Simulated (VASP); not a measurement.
SbW2: equilibrium volume by level of theory

It takes space group Fm-3m (No. 225, cubic). Conventional cell: a = 6.266 Å, b = 6.266 Å, c = 6.266 Å, α = 90.00°, β = 90.00°, γ = 90.00°. Around Sb (site symmetry m-3m) lie 8 W at 2.71 Å. W (site symmetry -43m) has 4 Sb at 2.71 Å as nearest neighbours.

The cell comes from a database or a generator and needn't be the stable form of this composition.

| rung | level | program and potentials | cutoff (eV) | k mesh | smearing | equilibrium volume (Å³/atom) | notes |
| --- | --- | --- | --- | --- | --- | --- | --- |
| LDA | LDA | VASP, LDA PAW files Sb, W_sv, 600 eV | 600 | 7 × 7 × 7 | fermi-dirac 0.05 | 19.58 | - |
| GGA | AM05 | VASP, PBE PAW files Sb, W_sv, 600 eV | 600 | 7 × 7 × 7 | fermi-dirac 0.05 | (a) | potentials made for PBE |
| GGA | BLYP | VASP, PBE PAW files Sb, W_sv, 600 eV | 600 | 7 × 7 × 7 | fermi-dirac 0.05 | 21.55 | potentials made for PBE |
| GGA | PBE | VASP, PBE PAW files Sb, W_sv, 600 eV | 600 | 7 × 7 × 7 | methfessel-paxton 0.1 | 20.52 | - |
| GGA | PBEsol | VASP, PBE PAW files Sb, W_sv, 600 eV | 600 | 7 × 7 × 7 | fermi-dirac 0.05 | 19.92 | potentials made for PBE |
| GGA | PW91 | VASP, PBE PAW files Sb, W_sv, 600 eV | 600 | 7 × 7 × 7 | fermi-dirac 0.05 | 20.63 | potentials made for PBE |
| GGA | RPBE | VASP, PBE PAW files Sb, W_sv, 600 eV | 600 | 7 × 7 × 7 | fermi-dirac 0.05 | 20.83 | potentials made for PBE |
| GGA | revPBE | VASP, PBE PAW files Sb, W_sv, 600 eV | 600 | 7 × 7 × 7 | fermi-dirac 0.05 | 20.74 | potentials made for PBE |
| non-local van der Waals functional | optB88-vdW | VASP, PBE PAW files Sb, W_sv, 600 eV | 600 | 7 × 7 × 7 | fermi-dirac 0.05 | 20.59 | potentials made for PBE |
| non-local van der Waals functional | rev-vdW-DF2 | VASP, PBE PAW files Sb, W_sv, 600 eV | 600 | 7 × 7 × 7 | fermi-dirac 0.05 | 20.29 | potentials made for PBE |
| non-local van der Waals functional | vdW-DF-cx | VASP, PBE PAW files Sb, W_sv, 600 eV | 600 | 7 × 7 × 7 | fermi-dirac 0.05 | 20.05 | potentials made for PBE |

Task: relaxation of cell and atoms. All rows: no spin polarisation. Smearing widths are in eV. For a metal such meshes aren't converged. Meshes are those of the run's cell of 3 atoms unless a note names another. Relaxations start from the cell shown or near it and stop with a little pressure left. Runs on faulty files, with rough fits or with known faults for this quantity aren't shown. No row holds spin-orbit coupling.

Question: Estimate the value left out from the other rows.

Answer: (a) 19.81 Å³/atom.

Run times: 11 timed runs behind this (inputs of 3 atoms) took 35 s to 3.6 min of wall time each (median 56 s), on one MPI rank of Intel Xeon 6975P-C (Granite Rapids). Of these: PBE cell relaxation, 35 s; RPBE cell relaxation, 45 s; PBEsol cell relaxation, 53 s; AM05 cell relaxation, 58 s; optB88-vdW cell relaxation, 3 min; rev-vdW-DF2 cell relaxation, 3.6 min. Launch command: `mpirun -np 1 vasp_std > vasp.out`. The times give a sense of scale, and aren't a controlled comparison. The hosts were shared with other jobs, which can slow a run.

A second look at the settings:

There is a warning in the output of some of the VASP runs behind these results:

```
Your highest band is occupied at some k-points! Unless you are
performing a calculation for an insulator or semiconductor, without
unoccupied bands, you have included TOO FEW BANDS!! Please increase
the parameter NBANDS in file INCAR to ensure that the highest band
is unoccupied at all k-points. It is always recommended to include
a few unoccupied bands to accelerate the convergence of
molecular-dynamics runs (even for insulators or semiconductors),
since the presence of unoccupied bands improves wavefunction
prediction and helps to suppress 'band-crossings'.
```

With so few bands the highest one wasn't always empty. A run without an empty band can't tell whether further states should be occupied, and if they should, its results are off.

Each run in the table below was done again with the change shown and all else as before. The warning no longer appears. No other runs are compared here.

| run | change | quantity | first run | second run |
| --- | --- | --- | --- | --- |
| SbW2, AM05, 7×7×7 mesh | NBANDS default → 28 | relaxed volume per atom (Å³) | 19.81 | 19.80 |
| SbW2, LDA, 7×7×7 mesh | NBANDS default → 28 | relaxed volume per atom (Å³) | 19.58 | 19.59 |
| SbW2, PBEsol, 7×7×7 mesh | NBANDS default → 28 | relaxed volume per atom (Å³) | 19.92 | 19.92 |
| SbW2, BLYP, 7×7×7 mesh | NBANDS default → 28 | relaxed volume per atom (Å³) | 21.55 | 21.55 |
| SbW2, vdW-DF-cx, 7×7×7 mesh | NBANDS default → 28 | relaxed volume per atom (Å³) | 20.05 | 20.05 |
| SbW2, rev-vdW-DF2, 7×7×7 mesh | NBANDS default → 28 | relaxed volume per atom (Å³) | 20.29 | 20.29 |
| SbW2, PBE, 7×7×7 mesh | NBANDS default → 28 | relaxed volume per atom (Å³) | 20.52 | 20.52 |
| SbW2, revPBE, 7×7×7 mesh | NBANDS default → 28 | relaxed volume per atom (Å³) | 20.74 | 20.74 |

The values in the table hardly move, which could only be known by checking.

All runs used VASP 6.6.1, the later ones in a build with local bug fixes. The second runs took 50 s to 18 min each on one core of an Intel Xeon, on a shared host.
